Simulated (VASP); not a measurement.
# Al4In (Im-3m) in VASP: notebook, part 2 of 2

VASP 6.6.1. The steps go on from the part before.

### Step 4. Relaxation of cell and atoms, PBE

Input file INCAR:

```
SYSTEM = Al4In
PREC = Accurate
ENCUT = 600
EDIFF = 1E-6
ISMEAR = 0
SIGMA = 0.1
LREAL = .FALSE.
LASPH = .TRUE.
NELM = 80
ALGO = Normal
ISIF = 3
LWAVE = .FALSE.
LCHARG = .FALSE.
GGA = PE
IBRION = 2
NSW = 100
EDIFFG = -0.01
```

Input file KPOINTS:

```
regular mesh
0
G
  8 8 8
  0 0 0
```

Input file POSCAR:

```
Al4In
1.0
   -3.1310103472      3.1310103472      3.1310103472
    3.1310103472     -3.1310103472      3.1310103472
    3.1310103472      3.1310103472     -3.1310103472
Al In
4 1
Direct
    0.5000000000      0.5000000000      0.5000000000
    0.5000000000      0.0000000000      0.0000000000
    0.0000000000      0.0000000000      0.5000000000
    0.0000000000      0.5000000000      0.0000000000
    0.0000000000      0.0000000000      0.0000000000
```

Potentials or basis: VASP PAW PBE potentials, release 64 (Al, In_d).

Run with:

```
$ cat potpaw_PBE.64/Al/POTCAR potpaw_PBE.64/In_d/POTCAR > POTCAR
$ mpirun -np 1 vasp_std > vasp.out
```

OUTCAR:

```text
SYSTEM = Al4In
   PREC = Accurate
   ENCUT = 600
   EDIFF = 1E-6
   ISMEAR = 0
   LREAL = .FALSE.
   LASPH = .TRUE.
   NELM = 80
   ISIF = 3
   GGA = PE
   IBRION = 2
   NSW = 100
   EDIFFG = -0.01

 ion  position               nearest neighbor table
   1  0.500  0.500  0.500-   5 2.71   5 2.71   4 3.13   2 3.13   2 3.13   4 3.13   3 3.13   3 3.13

   2  0.500  0.000  0.000-   5 2.71   5 2.71   4 3.13   1 3.13   1 3.13   3 3.13   3 3.13   4 3.13

[... 715 lines left out ...]
  --------------------------------------------------------------------------------------
  -------------------------------------------------------------------------------------
  Total        0.0101719      0.0101719      0.0101719      0.0000000      0.0000000     -0.0000000
  in kB        0.1323846      0.1323846      0.1323846      0.0000000      0.0000000     -0.0000000
  external PRESSURE =       0.1323846 kB  Pullay stress =       0.0000000 kB

 VOLUME and BASIS-vectors are now :
 -----------------------------------------------------------------------------
  energy-cutoff  :      600.00
  volume of cell :      123.10
      direct lattice vectors                 reciprocal lattice vectors
    -3.133803538  3.133803538  3.133803538     0.000000000  0.159550525  0.159550525
     3.133803538 -3.133803538  3.133803538     0.159550525  0.000000000  0.159550525
     3.133803538  3.133803538 -3.133803538     0.159550525  0.159550525  0.000000000

 POSITION                                       TOTAL-FORCE (eV/Angst)
 -----------------------------------------------------------------------------------
      1.56690      1.56690      1.56690         0.000000      0.000000      0.000000
      4.70071      1.56690      1.56690         0.000000      0.000000      0.000000
      1.56690      1.56690     -1.56690        -0.000000      0.000000     -0.000000
      1.56690      4.70071      1.56690         0.000000      0.000000      0.000000
      0.00000      0.00000      6.26761        -0.000000     -0.000000     -0.000000
 -----------------------------------------------------------------------------------
    total drift:                                0.000000      0.000000     -0.000000

  FREE ENERGIE OF THE ION-ELECTRON SYSTEM (eV)
  ---------------------------------------------------
  free  energy   TOTEN  =       -14.3872550241 eV

  energy  without entropy=      -14.3695039438  energy(sigma->0) =      -14.37837948

 reached required accuracy - stopping structural energy minimisation
```

CONTCAR:

```text
Al4In
   1.00000000000000
    -3.1338035375543738    3.1338035375543738    3.1338035375543738
     3.1338035375543738   -3.1338035375543738    3.1338035375543738
     3.1338035375543738    3.1338035375543738   -3.1338035375543738
  Al              In
     4     1
Direct
     0.5000000000000000    0.5000000000000000    0.5000000000000000
     0.5000000000000000    1.0000000000000000    1.0000000000000000
     0.0000000000000000    0.0000000000000000    0.5000000000000000
     1.0000000000000000    0.5000000000000000    1.0000000000000000
     1.0000000000000000    1.0000000000000000    0.0000000000000000

  0.00000000E+00  0.00000000E+00  0.00000000E+00
  0.00000000E+00  0.00000000E+00  0.00000000E+00
  0.00000000E+00  0.00000000E+00  0.00000000E+00
  0.00000000E+00  0.00000000E+00  0.00000000E+00
  0.00000000E+00  0.00000000E+00  0.00000000E+00
```

Wall time 3.4 min (1 thread of AMD EPYC 7R13, shared host); peak memory 0.34 GiB.

What came out:

```
Free energy                            : -14.3873 eV
Relaxed volume                         : 24.62 Å³/atom
Relaxed cell                           : a = 5.428 Å, b = 5.428 Å, c = 5.428 Å, α = 109.47°, β = 109.47°, γ = 109.47°
Space group after relaxing (to 0.05 Å) : Im-3m (No. 229)
Energy gained by relaxing              : 0.0 meV/atom
Ionic steps                            : 2
Pressure after relaxing                : 0.0 GPa
```

Step by step:
| step | energy change (eV) | largest force (eV/Å) | pressure (GPa) | volume (Å³) |
| --- | --- | --- | --- | --- |
| 1 | 0.0000 | 0.0000 | 0.12 | 122.78 |
| 2 | -0.0001 | 0.0000 | 0.01 | 123.10 |

Final structure:
```yaml
crystal:
  lattice:
    - [-3.13380, 3.13380, 3.13380]
    - [3.13380, -3.13380, 3.13380]
    - [3.13380, 3.13380, -3.13380]
  atoms:
    - { symbol: Al, position: [0.50000, 0.50000, 0.50000] }
    - { symbol: Al, position: [0.50000, 0.00000, 0.00000] }
    - { symbol: Al, position: [0.00000, 0.00000, 0.50000] }
    - { symbol: Al, position: [0.00000, 0.50000, 0.00000] }
    - { symbol: In, position: [0.00000, 0.00000, 0.00000] }
```

Caveat: the bands computed are all filled at some k points, so no gap is given; spin-orbit coupling is left out, which moves the levels of the heavy elements.

### Step 5. Summary

```csv
task,cell,k mesh,cutoff (eV),gap on the mesh (eV),pressure (GPa)
single point,"a = 5.423 Å, angles 109.5°, 5 atoms",4 × 4 × 4,520,none,0.0
single point,"a = 5.430 Å, angles 109.5°, 5 atoms",8 × 8 × 8,520,none,0.0
relaxation of cell and atoms,"relaxed from a = 5.423 Å, angles 109.5°, 5 atoms",8 × 8 × 8,600,-,0.0
```

Alike in all rows: level PBE; potentials or basis VASP PAW PBE potentials, release 64 (Al, In_d); no spin polarisation; smearing gaussian 0.1 eV.

Caveats: spin-orbit coupling is left out, which moves the levels of the heavy elements; the bands computed are all filled at some k points, so no gap is given (some runs).

Total energies depend on the potentials used, so only differences within one code and one set of settings carry meaning.

Checking the settings:

The output of one of the VASP runs behind these results (Al4In, PBE, 8×8×8 mesh) holds a warning:

```
Your highest band is occupied at some k-points! Unless you are
performing a calculation for an insulator or semiconductor, without
unoccupied bands, you have included TOO FEW BANDS!! Please increase
the parameter NBANDS in file INCAR to ensure that the highest band
is unoccupied at all k-points. It is always recommended to include
a few unoccupied bands to accelerate the convergence of
molecular-dynamics runs (even for insulators or semiconductors),
since the presence of unoccupied bands improves wavefunction
prediction and helps to suppress 'band-crossings'.
```

With 16 bands the highest one wasn't always empty. A run without an empty band can't tell whether further states should be occupied, and if they should, its results are off.

So the calculation was run again with this line in the INCAR, and nothing else changed:

```
NBANDS = 23
```

The warning no longer appears.

|  | first run | second run |
| --- | --- | --- |
| energy per atom, σ → 0 (eV) | -2.8757 | -2.8757 |
| relaxed volume per atom (Å³) | 24.62 | 24.62 |
| relaxed length of the first cell vector (Å) | 5.428 | 5.428 |

Here the values hardly move, which could only be known by checking.

Both runs used VASP 6.6.1, the later one in a build with local bug fixes. The second took 123 s on one core of an Intel Xeon 6975P-C, on a shared host.
